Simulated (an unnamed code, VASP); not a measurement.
What PBE and G₀W₀@PBE cost for LiTlSe2

The system is a crystal of composition LiTlSe2. A run at the G₀W₀@PBE level (4 atoms, 4×4×2 k mesh) finished in 33 min in VASP, with 1 MPI rank on an Intel Xeon.

Cell: 4 atoms, space group P-4m2, edges of 4.264, 4.264 and 5.980 Å, angles of 90°, 27.18 Å³ per atom. Single points, computed with VASP 6.6.1. Settings: no spin polarisation.

Method       Basis                                k mesh  Gap (eV)  Pressure (GPa)  Largest force (eV/Å)  Wall time  Hardware                                                Notes
PBE          PAW (Li_sv, Se, Tl_d), 520 eV        4×4×2   0.43      –               0.208                 15 s       1 MPI rank, AMD EPYC 9R45 (Zen 5)                       also forces, stress and fields on a grid
r²SCAN       PAW (Li_sv, Se, Tl_d), 520 eV        4×4×2   0.71      –               0.018                 69 s       1 MPI rank, AMD EPYC 9R45 (Zen 5)                       also forces and stress
HF           PAW (Li_sv, Se, Tl_d), 650 eV        4×4×4   6.77      0.2             0.505                 80 min     4 MPI ranks, AMD EPYC 7571                              also forces and stress
HSE06        PAW (Li_sv, Se, Tl_d), 520 eV        4×4×2   1.17      –               0.125                 8.6 min    1 MPI rank, AMD EPYC 9R45 (Zen 5)                       also forces, stress and fields on a grid
HSE06        PAW (Li_sv, Se, Tl_d), 650 eV        4×4×4   1.16      −0.4            0.122                 21 min     4 MPI ranks, AMD EPYC 7R13 (Zen 3)                      also forces and stress
PBE0         PAW (Li_sv, Se, Tl_d), 650 eV        4×4×4   1.82      −0.6            0.139                 28 min     4 MPI ranks, Intel Xeon Platinum 8259CL (Cascade Lake)  also forces and stress
G₀W₀@LDA     PAW (Li_GW, Se_GW, Tl_d_GW), 500 eV  4×4×2   0.92      –               –                     33 min     1 MPI rank, Intel Xeon                                  422 bands; screening to 140 eV; PRECFOCK = Fast
G₀W₀@PBE     PAW (Li_GW, Se_GW, Tl_d_GW), 500 eV  4×4×2   1.01      –               –                     33 min     1 MPI rank, Intel Xeon                                  422 bands; screening to 140 eV; PRECFOCK = Fast
G₀W₀@r²SCAN  PAW (Li_GW, Se_GW, Tl_d_GW), 500 eV  4×4×2   1.23      –               –                     42 min     1 MPI rank, AMD EPYC (Zen 5)                            422 bands; screening to 140 eV; PRECFOCK = Fast

No ratio to PBE is drawn for the higher levels, because of different hardware or settings or possibly different loads on the hosts. The gap is 0.74 eV wider with HSE06 (4×4×2 mesh) than with PBE. The 0.92 eV of G₀W₀@LDA is a quasiparticle gap; its starting point has 0.28 eV. The times of r²SCAN, HF, HSE06 (4×4×2 mesh), HSE06 (4×4×4 mesh) and PBE0 include a first step with PBE, which took 11 s, 50 s, 13 s, 16 s and 25 s. Of the 42 min for G₀W₀@r²SCAN, the GW step itself took 28 min.

The cell is the same as above. Single points, run with the unnamed code. Settings: no spin polarisation.

Method    Basis        k mesh  Gap (eV)  Pressure (GPa)  Largest force (eV/Å)  Hardware                    Notes
PBE       PAW, 420 eV  6×6×4   0.44      1.3             0.199                 2 threads, Arm Neoverse V1  also forces, stress and bands on a path
r²SCAN    PAW, 500 eV  6×6×4   0.71      0.0             0.004                 2 threads, Arm Neoverse V1  also forces and stress
HSE06     PAW, 420 eV  4×4×2   1.17      −0.3            0.123                 4 threads, Arm Neoverse V1  also forces and stress
G₀W₀@PBE  PAW, 420 eV  4×4×2   0.90      –               –                     2 threads, Arm Neoverse V1  751 empty bands; screening to 210 eV; contour deformation

No ratio to PBE is drawn for r²SCAN, HSE06 or G₀W₀@PBE, since the runs differ in hardware or settings. The 0.90 eV of G₀W₀@PBE is a quasiparticle gap; its starting point has 0.43 eV.

The starting cell is the same as above. Relaxation of cell and atoms, run with VASP 6.6.1. Settings: plane waves to 750 eV with PAW (Li_sv, Se, Tl_d); a 4×4×4 k mesh; no spin polarisation. HSE06 took 2.8 h with 4 MPI ranks on an Intel Xeon 6975P-C (Granite Rapids). Result: relaxed volume 27.06 Å³/atom, gap 1.19 eV.

The time of HSE06 includes a first relaxation with PBE, which took 1.7 min.

Starting cell: 4 atoms, space group P-4m2, edges of 4.318, 4.318 and 6.013 Å, angles of 90°, 28.03 Å³ per atom. Relaxations of cell and atoms, computed with VASP 6.6.1. Settings: plane waves to 600 eV with PAW (Li_sv, Se, Tl_d); a 6×6×4 k mesh; no spin polarisation.

Method  Relaxed volume (Å³/atom)  Gap (eV)  Wall time  Hardware
PBEsol  26.59                     0.36      2.5 min    1 MPI rank, Intel Xeon 6975P-C (Granite Rapids)
r²SCAN  27.13                     0.71      25 min     1 MPI rank, AMD EPYC (Zen 5)

No cost ratio is given, since the runs differ in hardware and settings. The cell relaxes to 27.13 Å³ per atom with r²SCAN, against 26.59 with PBEsol. The time of r²SCAN includes a first step with PBE, which took 38 s.

Each step of the G₀W₀@PBE (VASP) run was launched with:
    mpirun -np 1 vasp_std > vasp.out

Each time is the wall time of a single run on a shared host, where other jobs can slow it. The unnamed code was a development build of December 2026. Gaps are read on the k mesh, which can miss the band edges. Results belong to these settings; their convergence is not shown here.

A closer look at the VASP input:

The output of one of the VASP runs behind these results (LiTlSe2, GW on PBE, 4×4×2 mesh) holds a warning:

```
Automatic setting of frequency mesh for GW failed. Frequency mesh
properly not suitable for determining QP energies. Consider
increasing number of kpoints.
```

The frequency grid, with NOMEGA = 96 and OMEGAMAX = 20, is too coarse for a Kohn–Sham gap of 0.42 eV. The warning speaks of k-points, but it appears when OMEGAMAX/NOMEGA is more than about half the Kohn–Sham gap, and a denser frequency grid ends it on the same k mesh.

So the calculation was run again with this line in the INCAR, all else as before:

```
NOMEGA = 192
```

The warning no longer appears. A third run, with NOMEGA = 288, tests whether that is enough.

|  | first run | second run | third run |
| --- | --- | --- | --- |
| quasiparticle gap (eV) | 1.01 | 0.98 | 0.97 |

Here the coarse grid did little harm: the three gaps lie within 0.04 eV. That could only be known by checking. The k mesh, the bands and the response cutoff are unchanged, so this says nothing about their convergence.

All runs used VASP 6.6.1, the later ones in a build with local bug fixes that don't change this comparison. The second took 51 min on one core of an Intel Xeon Platinum 8375C, on a shared host.

Launch command of one of the unnamed-code runs: `dft run input.yaml --threads 2 --pin off --max-ram 2764MiB --backend cpu --events-out ev --progress --plain --runs-dir out`
